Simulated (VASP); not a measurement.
# Mg2C (I4/mmm) in VASP: notebook, part 2 of 2

VASP 6.6.1.

## Step 4: Single point, PBE (epitaxial xy strain -1.8%)

Contents of INCAR:

```
ALGO = Normal ; EDIFF = 1E-6
ENCUT = 600 ; GGA = PE
GGA_COMPAT = False ; ISIF = 2
ISMEAR = -1 ; LASPH = True
LCHARG = False ; LREAL = False
LWAVE = False ; NBANDS = 19
NELM = 120 ; PREC = Accurate
SIGMA = 0.02
```

Contents of KPOINTS:

```
k-points
0
Gamma
  8 8 8
```

Contents of POSCAR:

```
Mg2C
1.0
    0.0000000000      2.6624167453      2.7109105964
    2.6624167453      0.0000000000      2.7109105964
    2.6624167453      2.6624167453      0.0000000000
C Mg
1 2
Direct
    0.0000000000      0.0000000000      0.0000000000
    0.2500000000      0.2500000000      0.2500000000
    0.7500000000      0.7500000000      0.7500000000
```

Potentials or basis: VASP PAW PBE potentials, release 64 (C, Mg_sv).

The run is started by

```sh
$ cat potpaw_PBE.64/C/POTCAR potpaw_PBE.64/Mg_sv/POTCAR > POTCAR
$ mpirun -np 1 vasp_std > vasp.out
```

OUTCAR:

```text
EDIFF = 1E-6
   ENCUT = 600
   GGA = PE
   ISIF = 2
   ISMEAR = -1
   LASPH = True
   LREAL = False
   NELM = 120
   PREC = Accurate

 ion  position               nearest neighbor table
   1  0.000  0.000  0.000-
   2  0.250  0.250  0.250-
   3  0.750  0.750  0.750-

  LATTYP: Found a body centered tetragonal cell.
 ALAT       =     3.7652258699
 C/A-ratio  =     1.4399723629

  Lattice vectors:

 A1 = (  -2.6624167453,   0.0000000000,   2.7109105964)
 A2 = (   2.6624167453,   0.0000000000,   2.7109105964)
 A3 = (   0.0000000000,   2.6624167453,  -2.7109105964)

Analysis of symmetry for initial positions (statically):
=====================================================================
 Subroutine PRICEL returns:
 Original cell was already a primitive cell.

 Routine SETGRP: Setting up the symmetry group for a
 body centered tetragonal supercell.

 Subroutine GETGRP returns: Found 16 space group operations
 (whereof 16 operations were pure point group operations)
 out of a pool of 16 trial point group operations.

The static configuration has the point symmetry D_4h.

Analysis of symmetry for dynamics (positions and initial velocities):
=====================================================================
 Subroutine PRICEL returns:
 Original cell was already a primitive cell.

 Routine SETGRP: Setting up the symmetry group for a
 body centered tetragonal supercell.

 Subroutine GETGRP returns: Found 16 space group operations
 (whereof 16 operations were pure point group operations)
 out of a pool of 16 trial point group operations.

The dynamic configuration has the point symmetry D_4h.

 Subroutine INISYM returns: Found 16 space group operations
 (whereof 16 operations are pure point group operations),
 and found     1 'primitive' translations

----------------------------------------------------------------------------------------

                                     Primitive cell

  volume of cell :      38.4324

  direct lattice vectors                    reciprocal lattice vectors
     0.000000000  2.662416745  2.710910596    -0.187799300  0.187799300  0.184439871
     2.662416745  0.000000000  2.710910596     0.187799300 -0.187799300  0.184439871
     2.662416745  2.662416745  0.000000000     0.187799300  0.187799300 -0.184439871

  length of vectors
     3.799670931  3.799670931  3.765225870     0.323349996  0.323349996  0.323349996

  position of ions in fractional coordinates (direct lattice)
     0.000000000  0.000000000  0.000000000
     0.250000000  0.250000000  0.250000000
     0.750000000  0.750000000  0.750000000

  ion indices of the primitive-cell ions
   primitive index   ion index
                 1           1
                 2           2
                 3           3

----------------------------------------------------------------------------------------

 KPOINTS: k-points

Automatic generation of k-mesh.
 Grid dimensions read from file:
 generate k-points for:    8    8    8

 Generating k-lattice:

  Cartesian coordinates                     Fractional coordinates (reciprocal lattice)
    -0.023474912  0.023474912  0.023054984     0.125000000  0.000000000  0.000000000
     0.023474912 -0.023474912  0.023054984     0.000000000  0.125000000  0.000000000
     0.023474912  0.023474912 -0.023054984     0.000000000  0.000000000  0.125000000

  Length of vectors
     0.040418749  0.040418749  0.040418749

  Shift w.r.t. Gamma in fractional coordinates (k-lattice)
     0.000000000  0.000000000  0.000000000

 Subroutine IBZKPT returns following result:
 ===========================================

 Found     59 irreducible k-points:

 Following reciprocal coordinates:
            Coordinates               Weight
  0.000000  0.000000  0.000000      1.000000
  0.125000  0.000000  0.000000      8.000000
  0.250000  0.000000  0.000000      8.000000
  0.375000 -0.000000  0.000000      8.000000
  0.500000  0.000000  0.000000      4.000000
  0.125000  0.125000  0.000000      2.000000
[... 16 lines left out ...]
  0.250000  0.000000  0.125000     16.000000
  0.375000 -0.000000  0.125000     16.000000
 [... further k-points ...]
   k-points           NKPTS =     59   k-points in BZ     NKDIM =     59   number of bands    NBANDS=     19
   number of dos      NEDOS =    301   number of ions     NIONS =      3
   total plane-waves  NPLWV =  27000
   dimension x,y,z NGX =    30 NGY =   30 NGZ =   30
   dimension x,y,z NGXF=    60 NGYF=   60 NGZF=   60
   ions per type =               1   2
   NGX,Y,Z   is equivalent  to a cutoff of  13.13, 13.13, 13.25 a.u.
   NGXF,Y,Z  is equivalent  to a cutoff of  26.25, 26.25, 26.49 a.u.
 SYSTEM =  unknown system
   PREC   = accura    normal or accurate (medium, high low for compatibility)
   ISTART =      0    job   : 0-new  1-cont  2-samecut
   ICHARG =      2    charge: 1-file 2-atom 10-const
   ISPIN  =      1    spin polarized calculation?
   LNONCOLLINEAR =      F non collinear calculations
   LSORBIT =      F    spin-orbit coupling
   LASPH  =      T    aspherical Exc in radial PAW
   ENCUT  =  600.0 eV  44.10 Ry    6.64 a.u.   7.59  7.59  7.52*2*pi/ulx,y,z
   NELM   =    120;   NELMIN=  2; NELMDL= -5     # of ELM steps
   EDIFF  = 0.1E-05   stopping-criterion for ELM
   LREAL  =      F    real-space projection
   EDIFFG = 0.1E-04   stopping-criterion for IOM
   NSW    =      0    number of steps for IOM
   IBRION =     -1    ionic relax: 0-MD 1-quasi-New 2-CG
   NFREE  =      0    steps in history (QN), initial steepest desc. (CG)
   ISIF   =      2    stress and relaxation
   ISYM   =      2    0-nonsym 1-usesym 2-fastsym
   POTIM  = 0.5000    time-step for ionic-motion
   TEBEG  =    0.0;   TEEND  =   0.0 temperature during run
   PSTRESS=    0.0 pullay stress
   NELECT =      24.0000    total number of electrons
   NUPDOWN=      -1.0000    fix difference up-down
   EMIN   =  10.00;   EMAX   =-10.00  energy-range for DOS
   EFERMI =   0.00;   METHOD = LEGACY
   ISMEAR =    -1;   SIGMA  =   0.02  broadening in eV -4-tet -1-fermi 0-gaus
   EFERMI_NEDOS =   21; number of points for ismear=-14 and -15
   IALGO  =     38    algorithm
   IMIX   =      4    mixing-type and parameters
     AMIX     =   0.40;   BMIX     =  1.00
     AMIX_MAG =   1.60;   BMIX_MAG =  1.00
  volume/ion in A,a.u.               =      12.81        86.45
  Fermi-wavevector in a.u.,A,eV,Ry     =   1.399306  2.644306 26.641002  1.958058
  Thomas-Fermi vector in A             =   2.522379
   LORBIT       =      0    0 simple, 1 ext, 2 COOP (PROOUT), +10 PAW based schemes
   GGA     = PE    functional components
   LHFCALC =     F    Hartree Fock is set to
   AEXX    =    0.0000 exact exchange contribution
   IVDW    =     0    specifies the selected vdW correction
   LEPSILON=     F    determine dielectric tensor
   LRPA    =     F    only Hartree local field effects (RPA)
 non-spin polarized calculation
  energy-cutoff  :      600.00
  volume of cell :       38.43
 maximum number of plane-waves:      1307
   NGX = 15   NGY = 15   NGZ = 15

 number of electron      24.0000047 magnetization

 Free energy of the ion-electron system (eV)
  ---------------------------------------------------
  ext. energy  EPLUGINS =         0.00000000
  ---------------------------------------------------
  free energy    TOTEN  =       -11.45019941 eV

  energy without entropy =      -11.45019941  energy(sigma->0) =      -11.45019941

 E-fermi :   4.0834     XC(G=0): -10.3805

 val. band max:        3.7280961298   @ k =   0.0000   0.0000   0.0000
 cond. band min:       4.4217066991   @ k =   0.5000   0.0000   0.5000
 fundamental gap:      0.6936105693
 Fermi energy:         4.0833898349

 k-point     1 :       0.0000    0.0000    0.0000
  band No.  band energies     occupation
      1     -70.7906      2.00000
      2     -70.7583      2.00000
      3     -37.5915      2.00000
      4     -37.5915      2.00000
      5     -37.5674      2.00000
      6     -37.4998      2.00000
[... 11 lines left out ...]
     18      13.6950      0.00000
     19      14.2416      0.00000

 k-point     2 :       0.1250    0.0000    0.0000
  band No.  band energies     occupation
      1     -70.7895      2.00000
      2     -70.7596      2.00000
      3     -37.5888      2.00000
      4     -37.5882      2.00000
      5     -37.5649      2.00000
      6     -37.5041      2.00000
[... 476 lines left out ...]
 k-point    24 :       0.3750   -0.0000    0.1250
  band No.  band energies     occupation
      1     -70.7818      2.00000
      2     -70.7670      2.00000
      3     -37.5847      2.00000
      4     -37.5633      2.00000
      5     -37.5571      2.00000
      6     -37.5398      2.00000
[... 11 lines left out ...]
     18      14.9442      0.00000
     19      15.5196      0.00000

 [... further k-points ...]
[... 5 lines left out ...]
  --------------------------------------------------------------------------------------
  -------------------------------------------------------------------------------------
  Total        1.7835144      1.7835144      0.4721715      0.0000000      0.0000000      0.0000000
  in kB       74.3515362     74.3515362     19.6839893      0.0000000      0.0000000      0.0000000
  external PRESSURE =      56.1290206 kB  Pullay stress =       0.0000000 kB

 VOLUME and BASIS-vectors are now :
 -----------------------------------------------------------------------------
  energy-cutoff  :      600.00
  volume of cell :       38.43
      direct lattice vectors                 reciprocal lattice vectors
     0.000000000  2.662416745  2.710910596    -0.187799300  0.187799300  0.184439871
     2.662416745  0.000000000  2.710910596     0.187799300 -0.187799300  0.184439871
     2.662416745  2.662416745  0.000000000     0.187799300  0.187799300 -0.184439871

 POSITION                                       TOTAL-FORCE (eV/Angst)
 -----------------------------------------------------------------------------------
      0.00000      0.00000      0.00000        -0.000000      0.000000     -0.000000
      1.33121      1.33121      1.35546         0.000000     -0.000000      0.000000
      3.99363      3.99363      4.06637        -0.000000     -0.000000     -0.000000
 -----------------------------------------------------------------------------------
    total drift:                                0.000000     -0.000000      0.000000

  FREE ENERGIE OF THE ION-ELECTRON SYSTEM (eV)
  ---------------------------------------------------
  free  energy   TOTEN  =       -11.4501994138 eV

  energy  without entropy=      -11.4501994136  energy(sigma->0) =      -11.45019941
```

stdout:

```text
POSCAR found type information on POSCAR C Mg
 POSCAR found :  2 types and       3 ions
 scaLAPACK will be used
 LDA part: xc-table for (Slater+PW92), standard interpolation
 POSCAR, INCAR and KPOINTS ok, starting setup
 FFT: planning ... GRIDC
 FFT: planning ... GRID_SOFT
 FFT: planning ... GRID
 WAVECAR not read
 entering main loop
```

Run time: 55 s. Hardware: 1 thread of Intel Xeon Platinum 8259CL at 2.50GHz (Skylake/Cascade Lake), shared host; peak memory 0.19 GiB.

What came out:

- Free energy: -11.4502 eV
- Pressure: 5.6 GPa
- Band gap on the k mesh: 0.69 eV, indirect (least direct gap 1.71 eV)

Stress tensor (GPa, compression positive):
```
7.44 0.00 0.00
0.00 7.44 0.00
0.00 0.00 1.97
```

Levels at points of the mesh, in eV from the valence-band top:
```csv
k point,band 10,band 11,band 12,band 13,band 14,band 15
"(0.00, 0.00, 0.00)",-0.08,0.00,0.00,1.71,6.77,6.77
"(0.50, 0.00, 0.00)",-4.84,-0.51,-0.38,3.70,5.64,5.83
"(0.50, 0.50, 0.00)",-4.22,-1.48,-1.48,0.76,4.50,9.19
"(0.50, 0.00, 0.50)",-4.05,-1.62,-1.58,0.69,4.25,9.37
```

Caveat: the cell differs from its parent crystal (epitaxial xy strain -1.8%); the cutoff is under 1.25 times the usual one of these potentials, so pressure, stress and relaxed cells hold a basis-set (Pulay) error. A k mesh can miss the band edges.

## Step 5: Summary

```csv
level,potentials or basis,cutoff (eV),smearing,second run,gap on the mesh (eV),pressure (GPa)
PBE,"VASP PAW PBE potentials, release 64 (C, Mg)",520,fermi-dirac 0.02 eV,-,0.69,5.7
r2SCAN,"VASP PAW PBE potentials, release 64 (C, Mg)",520,gaussian 0.01 eV,-,1.07,3.4
PBE,"VASP PAW PBE potentials, release 64 (C, Mg_sv)",600,fermi-dirac 0.02 eV,valence_matched,0.69,5.6
```

Alike in all rows: task single point; no spin polarisation; cell as given; k mesh 8 × 8 × 8.

Caveats: the PAW data sets were made with another functional, which shifts forces and pressure a little (some runs); the cutoff is under 1.25 times the usual one of these potentials, so pressure, stress and relaxed cells hold a basis-set (Pulay) error (some runs).

Total energies depend on the potentials used, so only differences within one code and one set of settings carry meaning.

A second look at the settings:

There is a fault in the input of one of the VASP runs behind these results (Mg2C, PBE, 8×8×8 mesh, Mg_sv). ENCUT = 600 eV leaves little margin over the default cutoff (ENMAX) of the Mg_sv potential. An incomplete basis shows most in the stress, where it acts as a false pressure (Pulay stress), and so also in a relaxed cell. The usual choice for stresses is about 1.3 times the largest ENMAX.

So the calculation was run again with this line in the INCAR, all else as before:

```
ENCUT = 650
```

|  | first run | second run |
| --- | --- | --- |
| pressure (GPa) | 5.61 | 5.25 |
| gap on the k mesh (eV) | 0.69 | 0.69 |

With the change the pressure falls by 0.36 GPa. As far as this setting goes, the second run's values are the better ones. The other settings and the input cell are as before, and weren't tested.

Both runs used VASP 6.6.1, the later one in a build with local bug fixes that don't change this comparison. The second took 38 s on one core of an Intel Xeon Platinum 8375C, on a shared host.
